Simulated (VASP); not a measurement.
# GW on GaN, part 5 of 6

Aim: the quasiparticle gap of GaN, and what it costs to get it. The cell is of the zinc-blende type, one of the forms listed for this formula. The start is a computed cell from the Materials Project.

VASP 6.6.1, plane waves and PAW; the level of theory is named at each step.

So far, quasiparticle gap on the mesh (eV): step 4 (evGW0, evGW0 on PBE) 3.10; step 5 (QPGW0, QPGW0 on PBE) 3.41. Also gap on the k-mesh (eV): step 3 (empty bands, functional PBE) 1.72.

### Step 6. Orbitals for another starting point

This step: PBE; plane waves and PAW (Ga_d_GW, N_GW) (VASP 6.6.1).

A hybrid converges faster from good orbitals, so a cheap PBE run writes WAVECAR first.

INCAR reads:

```
SYSTEM = GaN
PREC = Accurate
ENCUT = 450
EDIFF = 1E-05
NELM = 100
ISMEAR = 0
SIGMA = 0.01
LREAL = .FALSE.
ALGO = Normal
GGA = PE
NBANDS = 15
LORBIT = 11
LWAVE = .TRUE.
LCHARG = .FALSE.
KPAR = 8
```

POSCAR reads:

```
GaN
1.0
    0.0000000000      2.2535006075      2.2535006075
    2.2535006075      0.0000000000      2.2535006075
    2.2535006075      2.2535006075      0.0000000000
Ga N
1 1
Direct
    0.0000000000      0.0000000000      0.0000000000
    0.7500000000      0.7500000000      0.7500000000
```

KPOINTS reads:

```
Automatic mesh
0
Gamma
6 6 6
0 0 0
```

PAW data sets: Ga_d_GW and N_GW (PBE family, release 64).

Run with:

```bash
> mpirun -np 8 vasp_std
```

The log of the run:

```text
[banner, memory and clock lines left out]
running    8 mpi-ranks, on    1 nodes
 distrk:  each k-point on    1 cores,    8 groups
 distr:  one band on    1 cores,    1 groups

 POSCAR found type information on POSCAR GaN
 POSCAR found :  2 types and       2 ions
 [... a notice as in an earlier step ...]

 LDA part: xc-table for (Slater+PW92), standard interpolation
 POSCAR, INCAR and KPOINTS ok, starting setup
 FFT: planning ... GRIDC
 FFT: planning ... GRID_SOFT
 FFT: planning ... GRID
 WAVECAR not read
 entering main loop
       N       E                     dE             d eps       ncg     rms          rms(c)
[... 11 cycles as in an earlier step ...]
DAV:  12    -0.121252375236E+02   -0.15183E-05   -0.65765E-06   374   0.321E-02
   1 F= -.12125238E+02 E0= -.12125238E+02  d E =-.116121E-13
 writing wavefunctions
```

The job ended after 2.4 s (8 MPI ranks of AMD EPYC 7R43, shared host; peak memory 0.87 GiB; 14 s of CPU time).

OUTCAR, selected parts (step 6):

```text
   NELECT =      18.0000    total number of electrons

 E-fermi :   5.1456

 k-point     1 :       0.0000    0.0000    0.0000
  band No.  band energies     occupation
    ...
      5      -8.0771      2.00000
      6      -8.0771      2.00000
      7       5.0981      2.00000
      8       5.0981      2.00000
      9       5.0981      2.00000
     10       6.8204      0.00000
     11      15.3897      0.00000
     12      15.3897      0.00000
     13      15.3897      0.00000
     14      22.7153      0.00000
    ...

  Total        0.4930071      0.4930071      0.4930071      0.0000000      0.0000000     -0.0000000
  in kB       34.5112510     34.5112510     34.5112510      0.0000000      0.0000000     -0.0000000
  external PRESSURE =      34.5112510 kB  Pullay stress =       0.0000000 kB

 POSITION                                       TOTAL-FORCE (eV/Angst)
 -----------------------------------------------------------------------------------
      0.00000      0.00000      0.00000         0.000000     -0.000000      0.000000
      3.38025      3.38025      3.38025        -0.000000      0.000000     -0.000000
 -----------------------------------------------------------------------------------
    total drift:                               -0.000017     -0.000017     -0.000017

  FREE ENERGIE OF THE ION-ELECTRON SYSTEM (eV)
  ---------------------------------------------------
  free  energy   TOTEN  =       -12.1252375236 eV

  energy  without entropy=      -12.1252375236  energy(sigma->0) =      -12.12523752

[... 9 parts as in an earlier step ...]

[... 8 further parts left out ...]
```

This step gave:

| Quantity | Value |
| --- | --- |
| Fermi energy | 5.146 eV |
| pressure | 3.451 GPa |

The run ends at a pressure of 3.45 GPa.

### Step 7. Another starting point

This step: HSE06; plane waves and PAW (Ga_d_GW, N_GW) (VASP 6.6.1).

To see how much the result owes to its start, the ground state is made again with HSE06. EDIFF is tight for accurate orbitals, and a narrow smearing avoids fractional occupations.

INCAR reads:

```
SYSTEM = GaN
PREC = Accurate
ENCUT = 450
EDIFF = 1E-08
NELM = 100
ISMEAR = 0
SIGMA = 0.01
LREAL = .FALSE.
ALGO = Normal
LHFCALC = .TRUE.
AEXX = 0.25
GGA = PE
HFSCREEN = 0.2
LASPH = .TRUE.
NBANDS = 15
PRECFOCK = Fast
LORBIT = 11
LWAVE = .TRUE.
LCHARG = .FALSE.
KPAR = 8
```

POSCAR is that of step 6.

KPOINTS is that of step 6.

The run starts from files that an earlier step left in the folder.

Run with:

```bash
> mpirun -np 8 vasp_std
```

The log of the run:

```text
[banner, memory and clock lines left out]
running    8 mpi-ranks, on    1 nodes
 distrk:  each k-point on    1 cores,    8 groups
 distr:  one band on    1 cores,    1 groups

 POSCAR found type information on POSCAR GaN
 POSCAR found :  2 types and       2 ions
 [... a notice as in an earlier step ...]

 LDA part: xc-table for (Slater+PW92), standard interpolation
 found WAVECAR, reading the header
 POSCAR, INCAR and KPOINTS ok, starting setup
 FFT: planning ... GRIDC
 FFT: planning ... GRID_SOFT
 FFT: planning ... GRID
 reading WAVECAR
 the WAVECAR file was read successfully
 initial charge from wavefunction
 entering main loop
       N       E                     dE             d eps       ncg     rms          rms(c)
DAV:   1    -0.147650504542E+02   -0.14765E+02   -0.55738E-01   720   0.267E+01    0.709E-01
DAV:   2    -0.147573263820E+02    0.77241E-02   -0.73282E-02   665   0.865E+00    0.404E-01
DAV:   3    -0.147561621542E+02    0.11642E-02   -0.82043E-03   749   0.234E+00    0.208E-01
DAV:   4    -0.147558813400E+02    0.28081E-03   -0.46470E-04   723   0.317E-01    0.119E-01
DAV:   5    -0.147557859841E+02    0.95356E-04   -0.59040E-05   768   0.144E-01    0.710E-02
DAV:   6    -0.147557500754E+02    0.35909E-04   -0.17742E-05   618   0.618E-02    0.406E-02
DAV:   7    -0.147557377388E+02    0.12337E-04   -0.55221E-06   634   0.335E-02    0.230E-02
DAV:   8    -0.147557337289E+02    0.40098E-05   -0.14440E-06   649   0.207E-02    0.133E-02
DAV:   9    -0.147557322075E+02    0.15215E-05   -0.48918E-07   762   0.123E-02    0.782E-03
DAV:  10    -0.147557316822E+02    0.52521E-06   -0.15937E-07   649   0.683E-03    0.459E-03
DAV:  11    -0.147557314869E+02    0.19538E-06   -0.60927E-08   684   0.383E-03    0.271E-03
DAV:  12    -0.147557313980E+02    0.88815E-07   -0.18601E-08   557   0.219E-03    0.159E-03
DAV:  13    -0.147557313483E+02    0.49700E-07   -0.56084E-09   345   0.129E-03    0.941E-04
DAV:  14    -0.147557313259E+02    0.22490E-07   -0.35782E-09   345   0.803E-04    0.558E-04
DAV:  15    -0.147557313204E+02    0.54720E-08   -0.19447E-09   324   0.558E-04
   1 F= -.14755731E+02 E0= -.14755731E+02  d E =-.549878E-36
 writing wavefunctions
```

The job ended after 2.3 min (8 MPI ranks; peak memory 1.6 GiB).

Parts of OUTCAR (step 7):

```text
   k-points           NKPTS =     16   k-points in BZ     NKDIM =    216   number of bands    NBANDS=     15

   NELECT =      18.0000    total number of electrons

  exchange ACFDT corr.  =         0.00000000  see jH, gK, PRB 81, 115126

 E-fermi :   4.3502

 k-point     1 :       0.0000    0.0000    0.0000
  band No.  band energies     occupation
    ...
      5     -11.0489      2.00000
      6     -11.0489      2.00000
      7       4.2641      2.00000
      8       4.2641      2.00000
      9       4.2641      2.00000
     10       7.2577      0.00000
     11      16.1982      0.00000
     12      16.1982      0.00000
     13      16.1983      0.00000
     14      23.7041      0.00000
    ...

 POSITION                                       TOTAL-FORCE (eV/Angst)
 -----------------------------------------------------------------------------------
      0.00000      0.00000      0.00000         0.000000      0.000000      0.000000
      3.38025      3.38025      3.38025        -0.000000     -0.000000     -0.000000
 -----------------------------------------------------------------------------------
    total drift:                               -0.000020     -0.000019     -0.000020

  FREE ENERGIE OF THE ION-ELECTRON SYSTEM (eV)
  ---------------------------------------------------
  free  energy   TOTEN  =       -14.7557313204 eV

  energy  without entropy=      -14.7557313204  energy(sigma->0) =      -14.75573132

[... 7 parts as in an earlier step ...]

[... 9 further parts left out ...]
```

The PAW data sets were made with PBE, which is usual practice but a small mismatch for other functionals.

Numbers from this step:

* free energy (TOTEN): -14.76 eV
* Fermi energy: 4.350 eV
* gap on the k-mesh: 2.994 eV
* least direct gap on the k-mesh: 2.994 eV

### Step 8. Empty bands, functional HSE06

The next step needs empty bands that the ground-state run didn't converge, so the Hamiltonian is diagonalised exactly for NBANDS bands, in a single step. LOPTICS writes the k-derivatives of the orbitals (WAVEDER), which give the long-wavelength limit of the screening.

INCAR reads:

```
SYSTEM = GaN
PREC = Accurate
ENCUT = 450
ISMEAR = 0
SIGMA = 0.01
LREAL = .FALSE.
LHFCALC = .TRUE.
AEXX = 0.25
GGA = PE
HFSCREEN = 0.2
LASPH = .TRUE.
NBANDS = 152
PRECFOCK = Fast
ALGO = Exact
NELM = 1
LWAVE = .TRUE.
LCHARG = .FALSE.
LOPTICS = .TRUE.
NEDOS = 1000
CSHIFT = 0.1
```

POSCAR is that of step 7.

KPOINTS is that of step 7.

The run starts from files that an earlier step left in the folder.

Run with:

```bash
> mpirun -np 8 vasp_std
```

The log of the run:

```text
[... set-up lines as in an earlier step ...]
 entering main loop
       N       E                     dE             d eps       ncg     rms          rms(c)
DIA:   1    -0.147557313067E+02   -0.14756E+02    0.00000E+00     0   0.000E+00
   1 F= -.14755731E+02 E0= -.14755731E+02  d E =-.184479E-27
 writing wavefunctions
 optical routines
 imaginary and real dielectric function
 recalculating local potential from charge density
 direction            1
 direction            2
 direction            3
```

The job ended after 11 min (8 MPI ranks; peak memory 1.7 GiB; 87 min of CPU time).

From OUTCAR (step 8):

```text
 POSITION                                       TOTAL-FORCE (eV/Angst)
 -----------------------------------------------------------------------------------
      0.00000      0.00000      0.00000        -0.000000     -0.000000     -0.000000
      3.38025      3.38025      3.38025         0.000000      0.000000      0.000000
 -----------------------------------------------------------------------------------
    total drift:                               -0.000016     -0.000015     -0.000015

  FREE ENERGIE OF THE ION-ELECTRON SYSTEM (eV)
  ---------------------------------------------------
  free  energy   TOTEN  =       -14.7557313067 eV

  energy  without entropy=      -14.7557313067  energy(sigma->0) =      -14.75573131

[... 2 parts as in an earlier step ...]

[... 1 further part left out ...]
[key lines of the parts left out:]
E-fermi :   4.3379
```

### Going back to the frequency grid

The frequency grid of the run of evGW0 on PBE for GaN with 152 bands and a gap of 3.102 eV drew no warning, which doesn't mean that it is fine enough. With NOMEGA = 48 and the range left to VASP, the grid reaches 223 eV, and near 10 eV its points lie 0.63 eV apart. Unless CSHIFT is set, fewer frequencies also mean a wider broadening of the response, and a wide broadening shifts the quasiparticle levels.

The cure is more frequencies, with the end of the grid's dense part (OMEGAMAX) set by hand. CSHIFT is fixed as well, or the broadening would change with every grid. After a fresh ground state and empty bands, the GW step runs with these changes:

```diff
-NOMEGA = 48
+NOMEGA = 384
+KPAR = 2
+MAXMEM = 1400
+OMEGAMAX = 30
+CSHIFT = 0.2
```

MAXMEM only caps each rank's memory and KPAR shares the k points among the ranks. Started by `mpirun -np 16 vasp_std`, it gives these band edges in OUTCAR:

```text
 k-point   1 :       0.0000    0.0000    0.0000
  band No. old QP-enery  QP-energies   sigma(KS)   T+V_ion+V_H  V^pw_x(r,r')   Z            occupation Imag(sigma)
    ...
      9       4.2587       4.2509     -18.5814      22.8299     -21.3413       0.7638       2.0000       0.0055
     10       7.3242       7.3222     -12.8571      20.1788      -9.0917       0.7973       0.0000      -0.0550
```

The series that tests it:

| run | NOMEGA | OMEGAMAX (eV) | CSHIFT (eV) | spacing near 10 eV (eV) | gap (eV) | wall time |
| --- | --- | --- | --- | --- | --- | --- |
| first run | 48 | default | default | 0.63 | 3.102 | 11 min |
| the same again | 48 | default | default | 0.63 | 3.102 | 7.1 min |
| test | 192 | 30 | 0.4 | 0.30 | 3.091 | 7.7 min |
| test | 192 | 30 | 0.2 | 0.30 | 3.071 | 7.9 min |
| rerun | 384 | 30 | 0.2 | 0.15 | 3.071 | 11 min |

Doubling the grid from 192 to 384 points moves the gap by 1 meV. Halving the broadening from 0.4 to 0.2 eV moves it by 20 meV. That leaves about 0.02 eV of doubt from the frequency integration. Differences are taken before rounding. The first run was on 8 MPI ranks of AMD EPYC 7R43 (Zen 3), shared host. The new runs used another build of VASP 6.6.1, on 16 MPI ranks of AMD EPYC (Zen 3) in a virtual machine, shared host.

Each of these GW runs was repeated in this way:

| run | first gap (eV) | rerun (eV) | change (eV) | NOMEGA | last doubling (eV) | wall time, on various hosts |
| --- | --- | --- | --- | --- | --- | --- |
| evGW0 on PBE | 3.102 | 3.071 | -0.031 | 48 → 384 | +0.001 | 11 min (8 ranks) → 11 min (16 ranks) |
| QPGW0 on PBE | 3.406 | 3.411 | +0.005 | 48 → 768 | -0.007 | 31 min (8 ranks) → 24 min (8 ranks) |

The gaps move by -0.031 to +0.005 eV. The reruns' values replace the first ones, but for the doubts below. Anything else that rests on VASP's first quasiparticle levels still carries the first grid's error. Convergence in the bands, the response cutoff and the k mesh is a separate matter, which this test doesn't settle.

- QPGW0 on PBE. Iterated levels are sensitive to grid and broadening: over the finer runs of its series the gap ranges from 3.39 to 3.42 eV, so the rerun's is at least that uncertain. The last of its 4 passes still moves the gap by 0.07 eV, so it hasn't reached self-consistency.

[end of part 5 of 6]

[Lines on the potential files, build, host, timing and source positions are cut from VASP's logs without a mark.]

[Logs are printed without paths, hosts, clocks, repeated set-up lines and the standing remarks that a program may print on its own settings, such as how far it seeks lower states.]

[Hosts, paths, dates, database ids (printed as entryN), source tags and the programs' standing remarks are cut or masked in the printed files.]

[Pressures printed for these runs are not shown converged in the cutoff: they can be off by several GPa and have the wrong sign.]
